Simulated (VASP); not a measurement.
# InP (R3m) in VASP: G0W0 quasiparticle levels with PBEsol

Aim: the G0W0 quasiparticle levels of InP with PBEsol.

Program: VASP 6.6.1. These are calculated values, not measurements. Logs are shortened: lines on timing, memory, paths and dates and some standing lists are left out, and cuts for length are marked.

## 1. The cell of the first run

The structure is trigonal, space group R3m (No. 160). The conventional cell has a = 4.198 Å, b = 4.198 Å, c = 10.121 Å, α = 90.00°, β = 90.00°, γ = 120.00°. Within 3.4 Å of In (site symmetry 3m) lie 4 P at 2.55 to 2.56 Å. Within 3.4 Å of P (site symmetry 3m) lie 4 In at 2.55 to 2.56 Å.

## 2. G0W0 quasiparticle levels, PBEsol

POSCAR

```
InP
1.0
   -0.0313513400      2.9372286619      2.9372286619
    2.9372286619     -0.0313513400      2.9372286619
    2.9372286619      2.9372286619     -0.0313513400
In P
1 1
Direct
   -0.0008952617     -0.0008952617     -0.0008952617
    0.2508952617      0.2508952617      0.2508952617
```

INCAR.step1

```
PREC     = Accurate       # precision mode
ENCUT    = 500            # plane-wave cutoff, eV
EDIFF    = 1E-8           # SCF threshold, eV
ISMEAR   = 0              # smearing method
SIGMA    = 0.01           # smearing width, eV
LREAL    = False          # projectors in reciprocal space
LASPH    = True           # aspherical terms in the spheres
NELM     = 100            # most SCF steps
ALGO     = Normal         # electronic algorithm
LWAVE    = True           # write WAVECAR
LCHARG   = False          # write CHGCAR
GGA      = PS             # functional
```

INCAR.step2

```
PREC     = Accurate       # precision mode
ENCUT    = 500            # plane-wave cutoff, eV
EDIFF    = 1E-8           # SCF threshold, eV
ISMEAR   = 0              # smearing method
SIGMA    = 0.01           # smearing width, eV
LREAL    = False          # projectors in reciprocal space
LASPH    = True           # aspherical terms in the spheres
NELM     = 1              # most SCF steps
ALGO     = Exact          # electronic algorithm
LWAVE    = True           # write WAVECAR
LCHARG   = False          # write CHGCAR
GGA      = PS             # functional
NBANDS   = 125            # bands
LOPTICS  = True           # frequency-dependent dielectric function
ISTART   = 1
```

INCAR.step3

```
PREC     = Accurate       # precision mode
ENCUT    = 500            # plane-wave cutoff, eV
EDIFF    = 1E-8           # SCF threshold, eV
ISMEAR   = 0              # smearing method
SIGMA    = 0.01           # smearing width, eV
LREAL    = False          # projectors in reciprocal space
LASPH    = True           # aspherical terms in the spheres
ALGO     = EVGW0          # electronic algorithm
LWAVE    = False          # write WAVECAR
LCHARG   = False          # write CHGCAR
GGA      = PS             # functional
NELMGW   = 1            
NBANDS   = 125            # bands
ENCUTGW  = 100.0          # cutoff of the response function
NOMEGA   = 96             # frequency points
PRECFOCK = Fast         
ISTART   = 1            
NBANDSGW = 17           
OMEGAMAX = 20
```

KPOINTS

```
regular mesh
0
Gamma
  6 6 6
```

Potentials or basis: VASP PAW PBE potentials, release 64 (In_d_GW, P_GW).

The run is started by

```
> cat potpaw_PBE.64/In_d_GW/POTCAR potpaw_PBE.64/P_GW/POTCAR > POTCAR
> cp INCAR.step1 INCAR
> mpirun -np 1 vasp_std > vasp.out
> cp INCAR.step2 INCAR
> mpirun -np 1 vasp_std > vasp.out
> cp INCAR.step3 INCAR
> mpirun -np 1 vasp_std > vasp.out
```

OUTCAR:

```text
PREC = Accurate
   ENCUT = 500
   EDIFF = 1E-8
   ISMEAR = 0
   LREAL = False
   LASPH = True
   GGA = PS
   NELMGW = 1
   ENCUTGW = 100.0
   PRECFOCK = Fast
   ISTART = 1

 ion  position               nearest neighbor table
   1  0.999  0.999  0.999-   2 2.55   2 2.56   2 2.56   2 2.56
   2  0.251  0.251  0.251-   1 2.55   1 2.56   1 2.56   1 2.56

  LATTYP: Found a trigonal (rhomboedric) cell.
 ALAT       =     4.1539869199
 COS(alpha) =     0.4892983447

  Lattice vectors:

 A1 = (  -0.0313513400,   2.9372286619,   2.9372286619)
 A2 = (   2.9372286619,  -0.0313513400,   2.9372286619)
 A3 = (   2.9372286619,   2.9372286619,  -0.0313513400)

Analysis of symmetry for initial positions (statically):
=====================================================================
 Subroutine PRICEL returns:
 Original cell was already a primitive cell.

 Routine SETGRP: Setting up the symmetry group for a
 trigonal (rhombohedral) supercell.

 Subroutine GETGRP returns: Found  6 space group operations
 (whereof  6 operations were pure point group operations)
 out of a pool of 12 trial point group operations.

The static configuration has the point symmetry C_3v.

Analysis of symmetry for dynamics (positions and initial velocities):
=====================================================================
 Subroutine PRICEL returns:
 Original cell was already a primitive cell.

 Routine SETGRP: Setting up the symmetry group for a
 trigonal (rhombohedral) supercell.

 Subroutine GETGRP returns: Found  6 space group operations
 (whereof  6 operations were pure point group operations)
 out of a pool of 12 trial point group operations.

The dynamic configuration has the point symmetry C_3v.

 Subroutine INISYM returns: Found  6 space group operations
 (whereof  6 operations are pure point group operations),
 and found     1 'primitive' translations

----------------------------------------------------------------------------------------

                                     Primitive cell

  volume of cell :      51.4922

  direct lattice vectors                    reciprocal lattice vectors
    -0.031351340  2.937228662  2.937228662    -0.167526978  0.169334417  0.169334417
     2.937228662 -0.031351340  2.937228662     0.169334417 -0.167526978  0.169334417
     2.937228662  2.937228662 -0.031351340     0.169334417  0.169334417 -0.167526978

  length of vectors
     4.153986920  4.153986920  4.153986920     0.292256014  0.292256014  0.292256014

  position of ions in fractional coordinates (direct lattice)
     0.999104738  0.999104738  0.999104738
     0.250895262  0.250895262  0.250895262

  ion indices of the primitive-cell ions
   primitive index   ion index
                 1           1
                 2           2

----------------------------------------------------------------------------------------

 KPOINTS: regular mesh

Automatic generation of k-mesh.
 Grid dimensions read from file:
 generate k-points for:    6    6    6

 Generating k-lattice:

  Cartesian coordinates                     Fractional coordinates (reciprocal lattice)
    -0.027921163  0.028222403  0.028222403     0.166666667  0.000000000 -0.000000000
     0.028222403 -0.027921163  0.028222403     0.000000000  0.166666667 -0.000000000
     0.028222403  0.028222403 -0.027921163     0.000000000  0.000000000  0.166666667

  Length of vectors
     0.048709336  0.048709336  0.048709336

  Shift w.r.t. Gamma in fractional coordinates (k-lattice)
     0.000000000  0.000000000  0.000000000

 Subroutine IBZKPT returns following result:
 ===========================================

 Found     32 irreducible k-points:

 Following reciprocal coordinates:
            Coordinates               Weight
  0.000000  0.000000  0.000000      1.000000
  0.166667  0.000000  0.000000      6.000000
  0.333333 -0.000000 -0.000000      6.000000
  0.500000  0.000000 -0.000000      3.000000
  0.166667  0.166667 -0.000000      6.000000
  0.333333  0.166667 -0.000000     12.000000
[... 16 lines left out ...]
  0.500000  0.500000  0.166667      6.000000
 -0.333333  0.500000  0.166667     12.000000
 [... further k-points ...]
   k-points           NKPTS =     32   k-points in BZ     NKDIM =    216   number of bands    NBANDS=    125
   number of dos      NEDOS =    301   number of ions     NIONS =      2
   total plane-waves  NPLWV =  27000
   dimension x,y,z NGX =    30 NGY =   30 NGZ =   30
   dimension x,y,z NGXF=    60 NGYF=   60 NGZF=   60
   ions per type =               1   1
   NGX,Y,Z   is equivalent  to a cutoff of  12.01, 12.01, 12.01 a.u.
   NGXF,Y,Z  is equivalent  to a cutoff of  24.01, 24.01, 24.01 a.u.
 SYSTEM =  unknown system
   PREC   = accura    normal or accurate (medium, high low for compatibility)
   ISTART =      1    job   : 0-new  1-cont  2-samecut
   ICHARG =      0    charge: 1-file 2-atom 10-const
   ISPIN  =      1    spin polarized calculation?
   LNONCOLLINEAR =      F non collinear calculations
   LSORBIT =      F    spin-orbit coupling
   LASPH  =      T    aspherical Exc in radial PAW
   ENCUT  =  500.0 eV  36.75 Ry    6.06 a.u.   7.57  7.57  7.57*2*pi/ulx,y,z
   NELM   =     60;   NELMIN=  2; NELMDL=  0     # of ELM steps
   EDIFF  = 0.1E-07   stopping-criterion for ELM
   LREAL  =      F    real-space projection
   EDIFFG = 0.1E-06   stopping-criterion for IOM
   NSW    =      0    number of steps for IOM
   IBRION =     -1    ionic relax: 0-MD 1-quasi-New 2-CG
   NFREE  =      0    steps in history (QN), initial steepest desc. (CG)
   ISIF   =      0    stress and relaxation
   ISYM   =      3    0-nonsym 1-usesym 2-fastsym
   POTIM  = 0.5000    time-step for ionic-motion
   TEBEG  =    0.0;   TEEND  =   0.0 temperature during run
   PSTRESS=    0.0 pullay stress
   NELECT =      18.0000    total number of electrons
   NUPDOWN=      -1.0000    fix difference up-down
   EMIN   =  10.00;   EMAX   =-10.00  energy-range for DOS
   EFERMI =   0.00;   METHOD = LEGACY
   ISMEAR =     0;   SIGMA  =   0.01  broadening in eV -4-tet -1-fermi 0-gaus
   EFERMI_NEDOS =   21; number of points for ismear=-14 and -15
   IALGO  =     38    algorithm
   IMIX   =      4    mixing-type and parameters
     AMIX     =   0.40;   BMIX     =  1.00
     AMIX_MAG =   1.60;   BMIX_MAG =  1.00
  volume/ion in A,a.u.               =      25.75       173.74
  Fermi-wavevector in a.u.,A,eV,Ry     =   1.153237  2.179302 18.095145  1.329956
  Thomas-Fermi vector in A             =   2.289882
   LORBIT       =      0    0 simple, 1 ext, 2 COOP (PROOUT), +10 PAW based schemes
   GGA     = PS    functional components
   LHFCALC =     T    Hartree Fock is set to
   PRECFOCK=fast      Normal, Fast or Accurate (Low or Medium for compatibility)
   ENCUT4O =  -1.0   cutoff for four orbital integrals eV
   NKREDX  =     1    reduce k-point grid by
   NKREDY  =     1    reduce k-point grid by
   NKREDZ  =     1    reduce k-point grid by
   AEXX    =    1.0000 exact exchange contribution
   HFSCREEN=    0.0000 screening length (either q_TF or 0.3 A-1)
   HFSCREENC=   0.0000 screening length for correlation (either q_TF or 0.3 A-1)
   ENCUTFOCK=  -1.0 apply spherical cutoff to Coloumb kernel
   IVDW    =     0    specifies the selected vdW correction
   LEPSILON=     F    determine dielectric tensor
   LRPA    =     F    only Hartree local field effects (RPA)
   LRPAFORCE           =     F    calculate RPA forces
   ENCUTGW             = 100.0    cutoff for response function in eV
   ENCUTGWSOFT         =  80.0    soft cutoff for Coulomb kernel in GW response function in eV
   ENCUTLF             =  -1.0    cutoff for local field effects
   NELMGW              =     1    number of iterations in solving QP/BSE equation
   NELMHF              =     1    number of iterations in the inner HF iteration
   NKREDLFX            =     1    NKREDLFY  =   1   NKREDLFZ  =   1
 non-spin polarized calculation
 Gauss-broadening in eV      SIGMA  =   0.01
  energy-cutoff  :      500.00
  volume of cell :       51.49
 maximum number of plane-waves:      1327
  NGX = 18; NGY = 18; NGZ = 18
   NGX = 15   NGY = 15   NGZ = 15
 maximum number of plane-waves:       125
 NGX is ok and might be reduce to    14

 QP shifts <psi_nk| G(iteration)W_0 |psi_nk>: iteration 1
 for sc-GW calculations column KS-energies equals QP-energies in previous step
 and V_xc(KS)=  KS-energies - (<T + V_ion + V_H > + <T+V_H+V_ion>^1  + <V_x>^1)

 k-point   1 :       0.0000    0.0000    0.0000
  band No.  KS-energies  QP-energies   sigma(KS)   V_xc(KS)     V^pw_x(r,r')   Z            occupation Imag(sigma)

      1     -10.5244     -12.4513     -19.3759     -16.5711     -25.2925       0.6870       2.0000       0.3824
      2     -10.5244     -12.4513     -19.3759     -16.5711     -25.2925       0.6870       2.0000       0.3824
      3     -10.5244     -12.4513     -19.3759     -16.5711     -25.2925       0.6870       2.0000       0.3824
      4     -10.3806     -12.3323     -19.4926     -16.6543     -25.3199       0.6876       2.0000       0.3164
      5     -10.3806     -12.3323     -19.4926     -16.6543     -25.3199       0.6876       2.0000       0.3164
      6      -7.7893      -8.0115     -11.6741     -11.3023     -18.1681       0.5978       2.0000       0.8743
[... 9 lines left out ...]
     16      12.9437      13.2233      -9.8336     -10.2144      -4.5177       0.7340       0.0000      -0.2878
     17      14.5690      14.5572      -7.8021      -7.7861      -2.2538       0.7366       0.0000      -0.4231

 k-point   2 :       0.1667    0.0000    0.0000
  band No.  KS-energies  QP-energies   sigma(KS)   V_xc(KS)     V^pw_x(r,r')   Z            occupation Imag(sigma)

      1     -10.5528     -12.4413     -19.2577     -16.4996     -25.2168       0.6847       2.0000       0.3914
      2     -10.5130     -12.4431     -19.3915     -16.5845     -25.3053       0.6876       2.0000       0.3818
      3     -10.5130     -12.4431     -19.3915     -16.5845     -25.3053       0.6876       2.0000       0.3818
      4     -10.3802     -12.3326     -19.4910     -16.6540     -25.3207       0.6882       2.0000       0.3174
      5     -10.3802     -12.3326     -19.4910     -16.6540     -25.3207       0.6882       2.0000       0.3174
      6      -7.4877      -7.7429     -11.8493     -11.4333     -18.1987       0.6134       2.0000       0.8630
[... 9 lines left out ...]
     16      12.8222      12.8908      -8.0549      -8.1469      -2.6309       0.7451       0.0000      -0.3235
     17      14.2104      14.2564      -8.0670      -8.1289      -2.5454       0.7439       0.0000      -0.4090

 k-point   3 :       0.3333   -0.0000   -0.0000
  band No.  KS-energies  QP-energies   sigma(KS)   V_xc(KS)     V^pw_x(r,r')   Z            occupation Imag(sigma)
[... 421 lines left out ...]
      1     -10.6769     -12.4585     -18.9475     -16.3141     -25.0328       0.6765       2.0000       0.4254
      2     -10.4502     -12.3920     -19.4623     -16.6449     -25.3561       0.6892       2.0000       0.3675
      3     -10.4382     -12.3866     -19.4913     -16.6697     -25.3857       0.6906       2.0000       0.3697
      4     -10.4131     -12.3533     -19.4296     -16.6030     -25.2707       0.6864       2.0000       0.3249
      5     -10.3546     -12.3079     -19.5168     -16.6845     -25.3567       0.6897       2.0000       0.3185
      6      -5.6745      -5.9859     -12.7283     -12.2543     -18.4358       0.6569       2.0000       0.7114
[... 9 lines left out ...]
     16      15.4665      15.7740     -10.2413     -10.6637      -4.1394       0.7280       0.0000      -0.5999
     17      16.2380      16.4579      -9.9866     -10.2898      -3.7745       0.7255       0.0000      -0.6408

 k-point  24 :      -0.3333    0.5000    0.1667
  band No.  KS-energies  QP-energies   sigma(KS)   V_xc(KS)     V^pw_x(r,r')   Z            occupation Imag(sigma)

      1     -10.6744     -12.4494     -18.9379     -16.3140     -25.0341       0.6765       2.0000       0.4277
      2     -10.4570     -12.4016     -19.4659     -16.6451     -25.3580       0.6894       2.0000       0.3670
      3     -10.4334     -12.3758     -19.4663     -16.6497     -25.3578       0.6896       2.0000       0.3657
      4     -10.4075     -12.3528     -19.4590     -16.6282     -25.3016       0.6872       2.0000       0.3258
      5     -10.3600     -12.3109     -19.5065     -16.6747     -25.3463       0.6889       2.0000       0.3179
      6      -5.4212      -5.7344     -12.9275     -12.4539     -18.5787       0.6615       2.0000       0.6829
[... 9 lines left out ...]
     16      15.3646      15.6637      -9.9757     -10.3888      -3.9009       0.7241       0.0000      -0.5377
     17      15.4050      15.5968      -9.5418      -9.8052      -3.5933       0.7283       0.0000      -0.5397

 [... further k-points ...]
```

Wall time 31 min (1 thread of AMD EPYC 9R45 (Zen 5), shared host); peak memory 1.2 GiB.

Results:

```yaml
Quasiparticle_gap: 1.00 eV
Least_direct_quasiparticle_gap: 1.00 eV
Band_gap_of_the_starting_levels_on_the_mesh: 0.42 eV
Least_direct_gap_of_the_starting_levels_on_the_mesh: 0.42 eV
```

Caveat: screening cutoff and mesh are small and nothing is extrapolated, so the quasiparticle values aren't converged; spin-orbit coupling is left out, which moves the levels of the heavy elements.

Refining the calculation:

There is a warning in the output of the VASP run above:

```
Automatic setting of frequency mesh for GW failed. Frequency mesh
properly not suitable for determining QP energies. Consider
increasing number of kpoints.
```

The frequency grid, with NOMEGA = 96 and OMEGAMAX = 20, is too coarse for a Kohn–Sham gap of 0.42 eV. The warning speaks of k-points, but it appears when OMEGAMAX/NOMEGA is more than about half the Kohn–Sham gap, and a denser frequency grid ends it on the same k mesh.

The run was repeated with this line in the INCAR, all else as before:

```
NOMEGA = 192
```

The warning no longer appears. A third run, with NOMEGA = 288, tests whether that is enough.

|  | first run | second run | third run |
| --- | --- | --- | --- |
| quasiparticle gap (eV) | 1.00 | 0.97 | 0.96 |

Here the coarse grid did little harm: the three gaps lie within 0.04 eV. That could only be known by checking. The k mesh, the bands and the response cutoff are unchanged, so this says nothing about their convergence.

All runs used VASP 6.6.1, the later ones in a build with local bug fixes that don't change this comparison. The second took 37 min on one core of an Intel Xeon 6975P-C, on a shared host.
